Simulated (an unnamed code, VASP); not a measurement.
# SiTe2: VASP beside the unnamed code, part 2 of 2

Wanted: the spread between two codes on one cell, functional and k mesh. The cell is taken from a series of runs on this material, whose earlier steps may have relaxed, scaled, displaced or heated it; both programs get it as it stands.

VASP 6.6.1 and the unnamed code.

So far: The structure; VASP: zone-centre phonons, PBEsol.

## (3) the unnamed code: zone-centre phonons, PBEsol

Level of this step: the unnamed code beside VASP: Kohn-Sham DFT, plane waves, PBEsol (unnamed code).

The unnamed code runs on its PAW soft_1 files.

The same cell, functional, mesh and smearing now go to the unnamed code, which takes its cutoff from its data sets.

File input.yaml:

```yaml
crystal:
  lattice:
    - [3.6648137726, 0.0, 0.0]
    - [-1.8324068863, 3.2385937012, 0.0]
    - [0.0, 0.0, 30.424]
  atoms:
    - { symbol: Si, position: [0.0, 0.0, 0.328687878] }
    - { symbol: Te, position: [0.331689167, 0.6633783339, 0.3820956438] }
    - { symbol: Te, position: [0.668310833, 0.3366216661, 0.2752801122] }
  periodic: [true, true, false]
kpoints:
  mp_grid: { grid: [15, 15, 1] }
hamiltonian:
  xc: pbesol
  pseudopotentials: { kind: paw, paw: { folder: soft_1 }, xc_functional: pbe }
scf:
  occupations: { method: methfessel_paxton, width: 0.2 }
output:
  eigenvalues: true
phonons:
  method: dfpt
```

Run with:

```bash
$ dft run input.yaml --threads 8 --pin off --max-ram 16384MiB --backend cpu --events-out ev --progress --plain --runs-dir out
```

Numbers of over 12 decimals in the logs are rounded to 6 here.

Output:

```text
Warning: crystal.symmetry: narrowed to the stabiliser of the run's FFT grids — unitary ops 4 → 2. A phonons.method: dfpt run fills in the rows of the dynamical matrix that it does not solve by its symmetry operations, which is exact only for operations that map its FFT grids onto themselves: filled in by any other, the frequencies could depend on the order in which like atoms are typed, or, by more than the grids' own error, on where the crystal sits among the grids' points. Excluded: 2 operations. The run can therefore solve more perturbations, solve them on more k-points, or both, and cost more. [rest of the remark cut]
Engine: dft, aarch64-unknown-linux-gnu
Pseudopotentials: kind: paw
Pseudopotential: Si, paw, valence charge 4, recommended cutoff 420 eV (normal), soft_1/Si.paw
Pseudopotential: Te, paw, valence charge 16, recommended cutoff 420 eV (normal), soft_1/Te.paw
Functional definition: PBEsol
  exchange = pbesol_x
  correlation = pbesol_c
Crystal: 3 atoms, lattice volume = 361.098 Å³
Basis set: ecut = 420 eV, 7069 PW (Γ), exchange–correlation on 50×50×432 points (8 copies of the dense FFT grid, shifted against one another)
Bands: 22, of which v1, the nominal top of the filled ones, is band 18 counted from 1 (17 counted from 0)
Symmetry: 4 space group operations
k-points: 64 of 225 (irreducible under 2 space group operations, time reversal used)
Non-local potential: Si, projectors of the file, l = 0: 2, l = 1: 2, l = 2: 1
Non-local potential: Te, projectors of the file, l = 0: 2, l = 1: 2, l = 2: 2, l = 3: 1
PAW form: soft (Blöchl's): semilocal exchange-correlation on the pseudo side does not see the compensation charge
PAW frozen core: Si, regenerated for the run's functional, and the local potential with it (the file was generated under x = pbe(κ = 0.804, μ = 0.219515), c = pbe(β = 0.066725))
PAW frozen core: Te, regenerated for the run's functional, and the local potential with it (the file was generated under x = pbe(κ = 0.804, μ = 0.219515), c = pbe(β = 0.066725))
PAW one-centre angular grid: Si, 110 points (default); XC on 64 Gauss nodes
PAW one-centre angular grid: Te, 590 points (default); XC on 64 Gauss nodes
Initial density: superposition of atomic densities (neutral atoms: chi_scale 0, normalization atom)
Initial wavefunctions: pseudopotential atomic-orbital guess
Functional: x = pbesol(κ = 0.804, μ = 0.123457), c = pbesol(β = 0.046)
iter 1 solved again at ethr=1.80e-3 eV; its pass at ethr=3.10e-3 eV (dr2=6.47e-1 eV) is discarded
SCF iter   1: F=—  HF=-14424.692935 eV  |F-HF|=—  |Δ(HF+E_count)|=         —  Δρ=9.99e-3  dr2=6.64e-1  ethr=1.80e-3  ⟨swp⟩=1.6  Hψ=14306  notcnv=0
preconditioner: auto → LDOS  [metal: Δε(μ)=0.018 eV  Ē_g=8.666 eV  σ=0.200 eV  W_gap=0.07  n_scr=16 (ndim 8)  ℏωp=7.8 eV  f_vac=0.746  D(μ)=1.36/eV (n_scr^D=6)  β→1.0]
SCF iter   2: F=—  HF=-14424.612003 eV  |F-HF|=—  |Δ(HF+E_count)|=   8.09e-2  S|Δr|=    0.00e0  Δρ=4.41e-3  dr2=2.78e-1  ethr=1.80e-3  ⟨swp⟩=5.3  Hψ=4286  notcnv=0
SCF iter   3: F=—  HF=-14424.563666 eV  |F-HF|=—  |Δ(HF+E_count)|=   4.83e-2  S|Δr|=    0.00e0  Δρ=1.74e-3  dr2=2.56e-2  ethr=7.72e-4  ⟨swp⟩=3.4  Hψ=3880  notcnv=0
SCF iter   4: F=—  HF=-14424.558175 eV  |F-HF|=—  |Δ(HF+E_count)|=   5.49e-3  S|Δr|=    0.00e0  Δρ=2.99e-4  dr2=7.28e-4  ethr=7.12e-5  ⟨swp⟩=3.8  Hψ=3091  notcnv=0
SCF iter   5: F=—  HF=-14424.558106 eV  |F-HF|=—  |Δ(HF+E_count)|=   6.88e-5  S|Δr|=    0.00e0  Δρ=5.82e-5  dr2=1.75e-5  ethr=2.02e-6  ⟨swp⟩=3.8  Hψ=3110  notcnv=0
SCF iter   6: F=—  HF=-14424.558104 eV  |F-HF|=—  |Δ(HF+E_count)|=   1.48e-6  S|Δr|=    0.00e0  Δρ=1.45e-5  dr2=5.57e-7  ethr=4.86e-8  ⟨swp⟩=3.1  Hψ=3142  notcnv=0
SCF iter   7: F=—  HF=-14424.558147 eV  |F-HF|=—  |Δ(HF+E_count)|=   4.23e-5  S|Δr|=    0.00e0  Δρ=4.39e-6  dr2=7.43e-8  ethr=1.55e-9  ⟨swp⟩=3.7  Hψ=3566  notcnv=0
SCF iter   8: F=—  HF=-14424.558147 eV  |F-HF|=—  |Δ(HF+E_count)|=   2.73e-8  S|Δr|=    0.00e0  Δρ=1.07e-6  dr2=4.71e-9  ethr=2.07e-10  ⟨swp⟩=2.7  Hψ=2915  notcnv=0
SCF iter   9: F=—  HF=-14424.558147 eV  |F-HF|=—  |Δ(HF+E_count)|=   5.40e-9  S|Δr|=    0.00e0  Δρ=2.07e-7  dr2=1.16e-10  ethr=1.31e-11  ⟨swp⟩=3.3  Hψ=3283  notcnv=0
SCF iter  10: F=—  HF=-14424.558147 eV  |F-HF|=—  |Δ(HF+E_count)|=   3.42e-9  S|Δr|=    0.00e0  Δρ=5.31e-8  dr2=1.28e-11  ethr=1.00e-12  ⟨swp⟩=17.1  Hψ=12345  notcnv=0
SCF iter  11: F=-14424.558147 eV  HF=-14424.558147 eV  |F-HF|=3.27e-11  |Δ(HF+E_count)|=  3.89e-10  S|Δr|=    0.00e0  Δρ=9.97e-9  dr2=5.16e-13  ethr=1.00e-12  ⟨swp⟩=8.8  Hψ=7890  notcnv=0
SCF 1 converged in 11 iterations: F = -14424.558147 eV  dr2 = 5.16e-13
  greatest PAW one-centre occupation: 0.998 electrons in one spin orbital (limit 2), on the Te atom at site 2 (counted from 0), in its partial waves of l = 2
DFPT response loops at Γ: preconditioner auto → none (partly filled bands, converged f_vac=0.750); β = 0.50; Broyden in place of MSR1
SCF converged after 11 iterations
Stability not checked: this state was not tested for a lower state beside it, because cold or Methfessel-Paxton smearing, or corrected tetrahedra, fill the levels in a way that the test cannot read (fill_not_monotonic; see scf.lower_state_search)
Free energy (F): -14424.558147 eV
Harris-Foulkes:  -14424.558147 eV  (|F-HF|=3.27e-11)
Internal energy: -14424.558337 eV  (E = F + TS)
E sigma→0 (E₀):  -14424.558194 eV
Entropy (-TS):   0.000190 eV (0.063 meV/atom)
Fermi energy:    -4.746179 eV
Step filling:    the computed levels leave a gap of 0.0475 eV = 0.2 smearing widths at the electron count; against every level under it full and every level over it empty, smearing changes F+E_penalty+E_count by +0.767 meV and its σ→0 estimate by +0.720 meV
--- Per-component energies (eV) ---
  E_band       = -990.375397
  E_kinetic    = 388.070357
  E_local      = -59996.342005  (includes V_loc(G=0)·N_el)
  E_nonlocal   = 158.306055
  E_hartree    = 29753.101103
  E_xc         = -299.849197
  E_vxc        = -252.751723  (∫ρ·V_xc dr)
  E_paw        = -9684.516777  (= ΣΔE_a)
  E_vpaw       = -793.860431  (= ΣTr[D̂ρ^β])
  E_aug_tail   = 0.000211  (compensation charges beyond the density's cutoff)
  E_ewald      = 25255.890733
  E_core_change = 0.781183  (= ΣΔE_core)
  E_smearing   = 0.000190  (= −TS)
  E_closure    = 0.000000  (closes the sum)
  Σ components = -14424.558147   (vs F -14424.558147, Δ=0.00e0)
--- Band table (eV; the first three rows and the last of 64) ---
  k-point 0: bands = [... 14 lower, -5.3039, -5.1005, -4.7010, -4.5368, -3.1183, -1.5439, -1.2857, -1.2825]
  k-point 1: bands = [... 14 lower, -6.0336, -5.3815, -4.9761, -4.3944, -2.7209, -1.5928 (-1.5928°), -1.2106, -1.0476]
  k-point 2: bands = [... 14 lower, -6.8143, -5.8547, -5.7735, -4.3256, -2.6320, -1.6026 (-1.6026°), -0.9749, -0.4799]
  k-point 63: bands = [... 14 lower, -8.8297, -7.9145, -6.9845, -5.7583, -3.6474, -1.8283, -0.3529, 0.2631]
  ° read free of the cell's end (the report's vacuum.weakly_bound_levels)
--- Phonons (Γ-DFPT): 9 representative perturbations + reference, on 64 of 225 k-points (Σ response iterations 33) ---
  ASR residual: 2.810e-5 → 0.000e0 eV/Å²; symmetrization residual: 1.124e-5 eV/Å²
  The last average, over the group as it would stand without the narrowing to the FFT grids, took up to 1.127e-6 eV/Å² of the zone centre's force constants
  ASR residual per site (eV/Å²): 2.81e-5 2.47e-5 2.45e-5
  Γ frequencies (cm⁻¹): 0.00 0.00 0.00 83.76 85.01 148.60 207.51 213.65 304.71
  non-analytic LO–TO correction: not included (Born effective charges unavailable; polar crystals: no LO–TO splitting at Γ)
```

It took 64 s on 8 threads of Arm Neoverse V2, shared host; peak memory 2 GiB.

## (4) Differences

Known differences besides the potentials themselves: the unnamed code cuts the interaction across the vacuum, VASP repeats the sheet with a dipole correction (LDIPOL); the data sets hold 36 valence electrons in the unnamed code (on its PAW soft_1 files) and 16 in VASP; the cutoff is 420 eV in the unnamed code and 500 eV in VASP; the unnamed code makes its cores anew for this functional, VASP keeps those of its PBE data sets. Total energies have different zeros and are not compared.

Compared:

```
                              quantity  unnamed  VASP  difference
frequency 1 of the sorted lists (cm⁻¹)     0.0  -91.3       +91.3
```

That frequency is where the two lists differ most. Here are all the zone-centre modes by rising frequency (cm⁻¹; imaginary ones negative). Three are rigid translations and should lie at zero:

```
program                                                     modes
 unnamed    0.0, 0.0, 0.0, 83.8, 85.0, 148.6, 207.5, 213.7, 304.7
   VASP  -91.3, -0.1, 0.0, 84.3, 86.0, 149.6, 210.7, 216.9, 278.6
```

Not compared: the zone-centre modes one by one (VASP has an acoustic mode far from zero). Where the cell holds vacuum, a pressure given here is an average over it and none of the material.

## (5) Results

| Quantity | Value |
| --- | --- |
| difference in frequency 1 of the sorted lists (zone-centre phonons, PBEsol) | 91 cm⁻¹ |

**Reading.** The difference in frequency 1 of the sorted lists is 91 cm⁻¹ (zone-centre phonons, PBEsol). The data sets hold unlike numbers of valence electrons (36 in the unnamed code and 16 in VASP), so part of the differences may come from the potentials. What causes the difference of the zone-centre phonons, PBEsol pair stays open here. Such differences can come from data sets, numerical settings and the points named under the comparisons, not from the functional's error against experiment.

## Correction: the dipole correction in a response run

The run discussed here is from an earlier part, so its input isn't shown above.

The input of VASP's phonon run of SiTe2 at PBEsol combines linear response (IBRION = 8) with the dipole correction (LDIPOL). VASP doesn't warn of that, but in this version the combination can spoil the modes that move atoms along the normal. The modes show it: a free slab can be moved in any direction at no cost, so three of them must be zero, yet only two lie within 10 cm⁻¹ of zero.

The rerun leaves the dipole correction out. Changes to INCAR:

```diff
-LDIPOL = .TRUE.
-IDIPOL = 3
-DIPOL = 0.5 0.5 0.329
-LVHAR = .TRUE.
-KPAR = 2
+KPAR = 8
```

KPAR shares the k points among the ranks. The runs of the test:

| run | LDIPOL |
| --- | --- |
| first run | on |
| rerun | off |
| finite displacements | on |

The modes in cm⁻¹, with imaginary ones negative and each column sorted, so that a row need not be the same vibration throughout:

| no. | first run | rerun | finite displacements | unnamed code, unchanged |
| --- | --- | --- | --- | --- |
| 1 | -91.3 | -0.3 | -0.1 | 0.0 |
| 2 | -0.1 | 0.0 | -0.1 | 0.0 |
| 3 | 0.0 | 0.0 | 0.0 | 0.0 |
| 4 | 84.3 | 84.3 | 84.5 | 83.8 |
| 5 | 86.0 | 86.0 | 85.8 | 85.0 |
| 6 | 149.6 | 149.5 | 149.5 | 148.6 |
| 7 | 210.7 | 210.9 | 210.9 | 207.5 |
| 8 | 216.9 | 216.9 | 216.9 | 213.7 |
| 9 | 278.6 | 307.7 | 307.9 | 304.7 |

Finite displacements (IBRION = 6) are an independent check, and do work with the dipole correction. Row by row, the rerun and that check differ by at most 0.3 cm⁻¹. The first run was on 2 MPI ranks of AMD EPYC 7R43 (Zen 3), shared host. The new runs used another build of VASP 6.6.1, on 8 MPI ranks of AMD EPYC (Zen 3) in a virtual machine, shared host.

Row by row, the first run and the rerun differ most at no. 1 (-91.3 against -0.3 cm⁻¹) and no. 9 (278.6 against 307.7 cm⁻¹). Row by row, the rerun and the unnamed code differ by at most 3.4 cm⁻¹. The new values replace the first ones. The other numbers above are still those of the first settings.

[Lines on the potential files, build, host, timing and source positions are cut from VASP's logs without a mark.]

[Logs are printed without paths, hosts, clocks, repeated set-up lines and the standing remarks that a program may print on its own settings, such as how far it seeks lower states.]

[Hosts, paths, dates, database ids (printed as entryN), source tags and the programs' standing remarks are cut or masked in the printed files.]

[VASP runs that did not converge can be left out without a line of their own.]
